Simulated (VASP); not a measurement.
# Rhodium: structure and properties in VASP, part 2 of 6

Wanted: the relaxed cell of Rhodium and its properties. Left out of this account: at least 1 further run (phonons: it ended without a result to show). The start is a cell from a database of measured crystal structures.

VASP 6.6.1; r2SCAN with rVV10; plane waves and PAW (Rh_pv).

So far. Step 2 (First try): Settings moved from the usual: NELM = 76, NSW = 30 and IVDW = 99.

## 3. Relaxing cell and atoms (r2SCAN + rVV10)

The start need not lie at this functional's minimum. ISIF = 3 frees volume, shape and positions, and EDIFFG sets the threshold on forces and stress at which the search stops.

Contents of INCAR:

```
SYSTEM = Rh
PREC = Accurate
ENCUT = 400
EDIFF = 1E-06
NELM = 100
ISMEAR = 1
SIGMA = 0.2
LREAL = .FALSE.
ALGO = Normal
METAGGA = R2SCAN
LUSE_VDW = .TRUE.
IVDW_NL = 2
BPARAM = 11.95
CPARAM = 0.0093
LASPH = .TRUE.
NBANDS = 13
LORBIT = 11
LWAVE = .FALSE.
LCHARG = .FALSE.
KPAR = 2
IBRION = 2
NSW = 60
ISIF = 3
EDIFFG = -0.01
```

Contents of POSCAR:

```
Rh
1.0
    0.0000000000      1.9015500000      1.9015500000
    1.9015500000      0.0000000000      1.9015500000
    1.9015500000      1.9015500000      0.0000000000
Rh
1
Direct
    0.0000000000      0.0000000000      0.0000000000
```

Contents of KPOINTS:

```
Automatic mesh
0
Gamma
12 12 12
0 0 0
```

The projector-augmented-wave data sets are Rh_pv (PBE family, release 64).

On the command line:

```bash
> mpirun -np 2 vasp_std
```

Log:

```text
[banner, memory and clock lines left out]
running    2 mpi-ranks, on    1 nodes
 distrk:  each k-point on    1 cores,    2 groups
 distr:  one band on    1 cores,    1 groups

 POSCAR found type information on POSCAR Rh
 POSCAR found :  1 types and       1 ions
 [... a notice as in an earlier step ...]

 [... a notice as in an earlier step ...]

 LDA part: xc-table for (None), standard interpolation
 POSCAR, INCAR and KPOINTS ok, starting setup
 FFT: planning ... GRIDC
 FFT: planning ... GRID_SOFT
 FFT: planning ... GRID
 WAVECAR not read
 entering main loop
       N       E                     dE             d eps       ncg     rms          rms(c)
Total rVV10 correction in eV:      0.3197542    15.8182988
Total rVV10 correction in eV:      0.3197542    15.8182988
[... 5 cycles as in an earlier step ...]
Total rVV10 correction in eV:      0.2981941    15.8182993
Total rVV10 correction in eV:      0.2981941    15.8182993
[... 1 cycle as in an earlier step ...]
Total rVV10 correction in eV:      0.2994207    15.8182993
Total rVV10 correction in eV:      0.2994207    15.8182993
[... 1 cycle as in an earlier step ...]
Total rVV10 correction in eV:      0.2972657    15.8182993
Total rVV10 correction in eV:      0.2972657    15.8182993
[... 1 cycle as in an earlier step ...]
Total rVV10 correction in eV:      0.2964335    15.8182993
Total rVV10 correction in eV:      0.2964335    15.8182993
[... 1 cycle as in an earlier step ...]
Total rVV10 correction in eV:      0.2962985    15.8182993
Total rVV10 correction in eV:      0.2962985    15.8182993
[... 1 cycle as in an earlier step ...]
Total rVV10 correction in eV:      0.2963897    15.8182993
Total rVV10 correction in eV:      0.2963897    15.8182993
[... 1 cycle as in an earlier step ...]
Total rVV10 correction in eV:      0.2963970    15.8182993
Total rVV10 correction in eV:      0.2963970    15.8182993
[... 1 cycle as in an earlier step ...]
Total rVV10 correction in eV:      0.2963926    15.8182993
Total rVV10 correction in eV:      0.2963926    15.8182993
Total rVV10 correction in eV:      0.2963943    15.8182993
Total rVV10 correction in eV:      0.2963943    15.8182993
   1 F= -.23840606E+02 E0= -.23841693E+02  d E =-.238406E+02
 curvature:   0.00 expect dE= 0.000E+00 dE for cont linesearch  0.000E+00
 trial: gam= 0.00000 g(F)=  0.352E-63 g(S)=  0.120E-01 ort = 0.000E+00 (trialstep = 0.100E+01)
 search vector abs. value=  0.120E-01
 bond charge predicted
       N       E                     dE             d eps       ncg     rms          rms(c)
Total rVV10 correction in eV:      0.2967293    15.8182993
Total rVV10 correction in eV:      0.2967293    15.8182993
[... 1 cycle as in an earlier step ...]
Total rVV10 correction in eV:      0.2852251    15.8182998
Total rVV10 correction in eV:      0.2852251    15.8182998
[... 1 cycle as in an earlier step ...]
Total rVV10 correction in eV:      0.2851628    15.8182999
Total rVV10 correction in eV:      0.2851628    15.8182999
[... 1 cycle as in an earlier step ...]
Total rVV10 correction in eV:      0.2867132    15.8182999
Total rVV10 correction in eV:      0.2867132    15.8182999
[... 1 cycle as in an earlier step ...]
Total rVV10 correction in eV:      0.2875547    15.8182999
Total rVV10 correction in eV:      0.2875547    15.8182999
[... 1 cycle as in an earlier step ...]
Total rVV10 correction in eV:      0.2875719    15.8182999
Total rVV10 correction in eV:      0.2875719    15.8182999
[... 1 cycle as in an earlier step ...]
Total rVV10 correction in eV:      0.2876196    15.8182999
Total rVV10 correction in eV:      0.2876196    15.8182999
[... 1 cycle as in an earlier step ...]
Total rVV10 correction in eV:      0.2876124    15.8182999
Total rVV10 correction in eV:      0.2876124    15.8182999
[... 1 cycle as in an earlier step ...]
Total rVV10 correction in eV:      0.2876150    15.8182999
Total rVV10 correction in eV:      0.2876150    15.8182999
Total rVV10 correction in eV:      0.2876139    15.8182999
Total rVV10 correction in eV:      0.2876139    15.8182999
   2 F= -.23829733E+02 E0= -.23830725E+02  d E =0.108724E-01
 trial-energy change:    0.010872  1 .order    0.011344   -0.011973    0.034662
 step:   0.2687(harm=  0.2567)  dis= 0.00000  next Energy=   -23.842223 (dE=-0.162E-02)
 bond charge predicted
       N       E                     dE             d eps       ncg     rms          rms(c)
Total rVV10 correction in eV:      0.2873748    15.8182999
Total rVV10 correction in eV:      0.2873748    15.8182999
[... 1 cycle as in an earlier step ...]
Total rVV10 correction in eV:      0.2965993    15.8182997
Total rVV10 correction in eV:      0.2965993    15.8182997
[... 1 cycle as in an earlier step ...]
Total rVV10 correction in eV:      0.2960319    15.8182997
Total rVV10 correction in eV:      0.2960319    15.8182997
[... 1 cycle as in an earlier step ...]
Total rVV10 correction in eV:      0.2945642    15.8182997
Total rVV10 correction in eV:      0.2945642    15.8182997
[... 1 cycle as in an earlier step ...]
Total rVV10 correction in eV:      0.2942545    15.8182997
Total rVV10 correction in eV:      0.2942545    15.8182997
[... 1 cycle as in an earlier step ...]
Total rVV10 correction in eV:      0.2940559    15.8182997
Total rVV10 correction in eV:      0.2940559    15.8182997
[... 1 cycle as in an earlier step ...]
Total rVV10 correction in eV:      0.2940457    15.8182997
Total rVV10 correction in eV:      0.2940457    15.8182997
[... 1 cycle as in an earlier step ...]
Total rVV10 correction in eV:      0.2940462    15.8182997
Total rVV10 correction in eV:      0.2940462    15.8182997
[... 1 cycle as in an earlier step ...]
Total rVV10 correction in eV:      0.2940464    15.8182997
Total rVV10 correction in eV:      0.2940464    15.8182997
Total rVV10 correction in eV:      0.2940464    15.8182997
Total rVV10 correction in eV:      0.2940464    15.8182997
   3 F= -.23842238E+02 E0= -.23843301E+02  d E =-.163246E-02
 curvature:  -0.13 expect dE=-0.432E-07 dE for cont linesearch -0.432E-07
 trial: gam=-0.00527 g(F)=  0.142E-62 g(S)=  0.336E-06 ort = 0.635E-04 (trialstep = 0.854E+00)
 search vector abs. value=  0.109E-09
 reached required accuracy - stopping structural energy minimisation
```

Run time: 44 s. Hardware: 2 MPI ranks of Intel Xeon 6975P-C (Granite Rapids), shared host; peak memory 0.31 GiB.

From OUTCAR (step 3):

```text
The static configuration has the point symmetry O_h .

 Found     72 irreducible k-points:

   NELECT =      15.0000    total number of electrons

 E-fermi :  11.9435

[... 21 parts as in an earlier step ...]
```

CONTCAR:

```
Rh
   1.00000000000000
    -0.0000000000000000    1.8944608081902921    1.8944608081902921
     1.8944608081902921   -0.0000000000000000    1.8944608081902921
     1.8944608081902921    1.8944608081902921    0.0000000000000000
  Rh
     1
Direct
     0.0000000000000000    0.0000000000000000    0.0000000000000000
```

This run has no spin polarisation. Its electron count is odd, so without a moment it is a metal by construction. The PAW data sets were made with PBE, which is usual practice but a small mismatch for other functionals. The run keeps the 48 symmetry operations of its start, so it cannot find a distortion of lower symmetry.

The steps of the relaxation:

```csv
step,energy less that of the first step (eV),largest force (eV/Å),pressure (GPa),volume (Å³)
1,0.0000,0.0000,-3.35,13.75
2,0.0109,0.0000,10.12,13.19
3,-0.0016,0.0000,-0.02,13.60
```

| conventional cell, symmetrised | before | after | change |
| --- | --- | --- | --- |
| a (Å) | 3.803 | 3.789 | -0.4 % |
| b (Å) | 3.803 | 3.789 | -0.4 % |
| c (Å) | 3.803 | 3.789 | -0.4 % |
| volume (Å³/atom) | 13.75 | 13.60 | -1.1 % |

Final coordinates:

```xyz
1
Lattice="0.0000 1.8945 1.8945 1.8945 0.0000 1.8945 1.8945 1.8945 0.0000" Properties=species:S:1:pos:R:3 pbc="T T T"
Rh    0.0000    0.0000    0.0000
```

This step gave:

```yaml
electrons: 15
bands: 13
irreducible_k_points: 72
symmetry_operations: 48
free_energy_toten: -23.84 eV
energy_at_zero_smearing: -23.84 eV
fermi_energy: 11.94 eV
pressure: -0.01796 GPa
metallic_judged_on_the_points_sampled: yes
scf_cycles_over_all_ionic_steps: 28
```

It ends with forces that vanish by symmetry and a pressure of -0.02 GPa. The volume lies -1.1 % from that of the database's start, part of which can be the thermal and zero-point expansion of its experiment.

## 4. Second relaxation

The basis stayed that of the start cell while the cell moved. A rerun from the cell reached resets it; the error of the finite cutoff stays.

INCAR is that of step 3.

Contents of POSCAR:

```
Rh
1.0
    0.0000000000      1.8944608082      1.8944608082
    1.8944608082      0.0000000000      1.8944608082
    1.8944608082      1.8944608082      0.0000000000
Rh
1
Direct
    0.0000000000      0.0000000000      0.0000000000
```

KPOINTS is that of step 3.

On the command line:

```bash
> mpirun -np 2 vasp_std
```

Log:

```text
[... set-up lines as in an earlier step ...]
 entering main loop
       N       E                     dE             d eps       ncg     rms          rms(c)
Total rVV10 correction in eV:      0.3174007    15.8182988
Total rVV10 correction in eV:      0.3174007    15.8182988
DAV:   1     0.858489667463E+02    0.85849E+02   -0.78874E+03  1890   0.104E+03
DAV:   2    -0.275832162320E+02   -0.11343E+03   -0.10886E+03  2032   0.327E+02
DAV:   3    -0.288603631393E+02   -0.12771E+01   -0.12751E+01  2237   0.402E+01
DAV:   4    -0.288653102096E+02   -0.49471E-02   -0.49467E-02  2142   0.256E+00
DAV:   5    -0.288653518521E+02   -0.41643E-04   -0.41643E-04  2212   0.207E-01    0.133E+01
Total rVV10 correction in eV:      0.2959585    15.8182996
Total rVV10 correction in eV:      0.2959585    15.8182996
DAV:   6    -0.238402471685E+02    0.50251E+01   -0.43740E+00  1892   0.294E+01    0.256E+00
Total rVV10 correction in eV:      0.2970717    15.8182997
Total rVV10 correction in eV:      0.2970717    15.8182997
DAV:   7    -0.238429123652E+02   -0.26652E-02   -0.56410E-02  1957   0.341E+00    0.173E+00
Total rVV10 correction in eV:      0.2948771    15.8182997
Total rVV10 correction in eV:      0.2948771    15.8182997
DAV:   8    -0.238410651455E+02    0.18472E-02   -0.40301E-03  1962   0.809E-01    0.351E-01
Total rVV10 correction in eV:      0.2940732    15.8182997
Total rVV10 correction in eV:      0.2940732    15.8182997
DAV:   9    -0.238411395773E+02   -0.74432E-04   -0.64291E-04  2017   0.311E-01    0.261E-02
Total rVV10 correction in eV:      0.2939400    15.8182997
Total rVV10 correction in eV:      0.2939400    15.8182997
DAV:  10    -0.238411772605E+02   -0.37683E-04   -0.11437E-04  1952   0.135E-01    0.348E-02
Total rVV10 correction in eV:      0.2940301    15.8182997
Total rVV10 correction in eV:      0.2940301    15.8182997
DAV:  11    -0.238411660227E+02    0.11238E-04   -0.10985E-05  1917   0.458E-02    0.102E-03
Total rVV10 correction in eV:      0.2940374    15.8182997
Total rVV10 correction in eV:      0.2940374    15.8182997
DAV:  12    -0.238411660140E+02    0.87434E-08   -0.21244E-07  1081   0.575E-03
Total rVV10 correction in eV:      0.2940330    15.8182997
Total rVV10 correction in eV:      0.2940330    15.8182997
Total rVV10 correction in eV:      0.2940348    15.8182997
Total rVV10 correction in eV:      0.2940348    15.8182997
   1 F= -.23841166E+02 E0= -.23842229E+02  d E =-.238412E+02
 curvature:   0.00 expect dE= 0.000E+00 dE for cont linesearch  0.000E+00
 trial: gam= 0.00000 g(F)=  0.000E+00 g(S)=  0.111E-04 ort = 0.000E+00 (trialstep = 0.100E+01)
 search vector abs. value=  0.111E-04
 reached required accuracy - stopping structural energy minimisation
```

Elapsed: 20 s, on 2 MPI ranks; peak memory 0.31 GiB; 39 s of CPU time.

OUTCAR, selected parts (step 4):

```text
  LATTYP: Found a face centered cubic cell.
 ALAT       =     3.7889216164

The static configuration has the point symmetry O_h .

 Found     72 irreducible k-points:

   ENCUT  =  400.0 eV  29.40 Ry    5.42 a.u.   4.37  4.37  4.37*2*pi/ulx,y,z

   NELECT =      15.0000    total number of electrons

 E-fermi :  11.9437

 k-point     1 :       0.0000    0.0000    0.0000
  band No.  band energies     occupation
    ...
      5       8.6832      2.00000
      6       8.6832      2.00000
      7       8.6832      2.00000
      8      10.8251      2.00000
      9      10.8251      2.00000
     10      28.6160      0.00000
     11      29.2426      0.00000
     12      34.4280      0.00000
     13      34.4280      0.00000

 k-point     2 :       0.0833    0.0000    0.0000
  band No.  band energies     occupation
    ...
      5       8.5569      2.00000
      6       8.7949      2.00000
      7       8.7949      2.00000
      8      10.7657      2.00000
      9      10.7657      2.00000
     10      29.0316      0.00000
     11      29.2425      0.00000
     12      32.9971      0.00000
     13      34.8538      0.00000

  Total       -0.0087685     -0.0087685     -0.0087685      0.0000000      0.0000000     -0.0000000
  in kB       -1.0331137     -1.0331137     -1.0331137      0.0000000      0.0000000     -0.0000000
  external PRESSURE =      -1.0331137 kB  Pullay stress =       0.0000000 kB

  energy-cutoff  :      400.00
  volume of cell :       13.60
      direct lattice vectors                 reciprocal lattice vectors
     0.000000000  1.894460808  1.894460808    -0.263927339  0.263927339  0.263927339
     1.894460808  0.000000000  1.894460808     0.263927339 -0.263927339  0.263927339
     1.894460808  1.894460808  0.000000000     0.263927339  0.263927339 -0.263927339

 POSITION                                       TOTAL-FORCE (eV/Angst)
 -----------------------------------------------------------------------------------
      0.00000      0.00000      0.00000         0.000000      0.000000      0.000000
 -----------------------------------------------------------------------------------
    total drift:                                0.000000     -0.000000     -0.000000

  FREE ENERGIE OF THE ION-ELECTRON SYSTEM (eV)
  ---------------------------------------------------
  free  energy   TOTEN  =       -23.8411660140 eV

  energy  without entropy=      -23.8443545079  energy(sigma->0) =      -23.84222885

[... 7 parts as in an earlier step ...]

[... 5 further parts left out ...]
```

CONTCAR:

```
Rh
   1.00000000000000
     0.0000000000000000    1.8944608082000001    1.8944608082000001
     1.8944608082000001    0.0000000000000000    1.8944608082000001
     1.8944608082000001    1.8944608082000001    0.0000000000000000
  Rh
     1
Direct
     0.0000000000000000    0.0000000000000000    0.0000000000000000
```

Little changed from the start: no atom moved by 0.005 Å and no cell edge by 0.1 %.

This step gave:

| Quantity | Value |
| --- | --- |
| pressure | -0.1033 GPa |
| SCF cycles over all ionic steps | 12 |

It ends with forces that vanish by symmetry and a pressure of -0.10 GPa. The volume moved by under 0.01 %: the run met its threshold at the first step.

## Rerun: too low a cutoff for the pressure

The scan discussed here is from a later part, so its input isn't shown above.

This study has ENCUT = 400 eV for its scan of the volume. The stress converges more slowly with the cutoff than energy differences do. VASP takes it at a fixed set of plane waves, and what an incomplete set leaves out, the Pulay stress, makes the pressure too low and a relaxed cell too small. VASP doesn't warn of that. The scan shows it: its pressures should equal -dE/dV of its own energies, but lie 1.3 GPa below on average.

The scan's 7 single points are repeated at higher cutoffs. Changes from the first run's INCAR to the rerun's:

```diff
-ENCUT = 400
+ENCUT = 680
```

Started by `mpirun -np 2 vasp_std`, the last run ends with:

```text
DAV:  10    -0.238047069071E+02   -0.48237E-04   -0.14908E-04  1982   0.153E-01    0.309E-02
Total rVV10 correction in eV:      0.3064550    15.8182986
Total rVV10 correction in eV:      0.3064550    15.8182986
DAV:  11    -0.238046958777E+02    0.11029E-04   -0.12342E-05  1927   0.486E-02    0.110E-03
Total rVV10 correction in eV:      0.3064616    15.8182986
Total rVV10 correction in eV:      0.3064616    15.8182986
DAV:  12    -0.238046959352E+02   -0.57557E-07   -0.19466E-07  1101   0.546E-03
Total rVV10 correction in eV:      0.3064580    15.8182986
Total rVV10 correction in eV:      0.3064580    15.8182986
Total rVV10 correction in eV:      0.3064587    15.8182986
Total rVV10 correction in eV:      0.3064587    15.8182986
   1 F= -.23804696E+02 E0= -.23805864E+02  d E =0.350488E-02
```

The runs side by side (E is the free energy, in a Birch-Murnaghan fit):

| run | ENCUT (eV) | pressure less -dE/dV (GPa) | volume at zero pressure (Å³/atom) | volume at the energy's minimum (Å³/atom) | wall time |
| --- | --- | --- | --- | --- | --- |
| first runs | 400 | -1.26 | 13.593 | 13.650 | 2.4 min on 2 ranks, 7 runs |
| the same again | 400 | -1.26 | 13.593 | 13.650 | 3.6 min on 2 ranks, 7 runs |
| test | 520 | -0.11 | 13.644 | 13.650 | 5.4 min on 2 ranks, 7 runs |
| rerun | 680 | -0.05 | 13.646 | 13.649 | 8 min on 2 ranks, 7 runs |

The last two rows agree within 0.002 Å³/atom and 0.06 GPa, so the tabulated values have converged to about that. The first runs were on 2 MPI ranks of Intel Xeon 6975P-C (Granite Rapids), shared host. The later ones used another build of VASP 6.6.1, on AMD EPYC (Zen 3 and Zen 4) in virtual machines on shared hosts, so their times compare only roughly.

At the higher cutoff the two pressures agree within 0.06 GPa on average. The volume at zero pressure goes from 13.593 to 13.646 Å³/atom, while the volume at the energy's minimum goes from 13.650 to 13.649 Å³/atom. So pressures above at the first cutoff are too low by about 1.2 GPa, and a cell relaxed on them is too small by about 0.4 % in volume. The properties computed on that cell weren't redone in this section.

(Continued in part 3 of 6.)

[Lines on the potential files, build, host, timing and source positions are cut from VASP's logs without a mark.]

[Logs are printed without paths, hosts, clocks, repeated set-up lines and the standing remarks that a program may print on its own settings, such as how far it seeks lower states.]

[Hosts, paths, dates, database ids (printed as entryN), source tags and the programs' standing remarks are cut or masked in the printed files.]

[In band tables of VASP the shares of atoms and orbitals are scaled to a sum of 1 inside the atoms' spheres.]
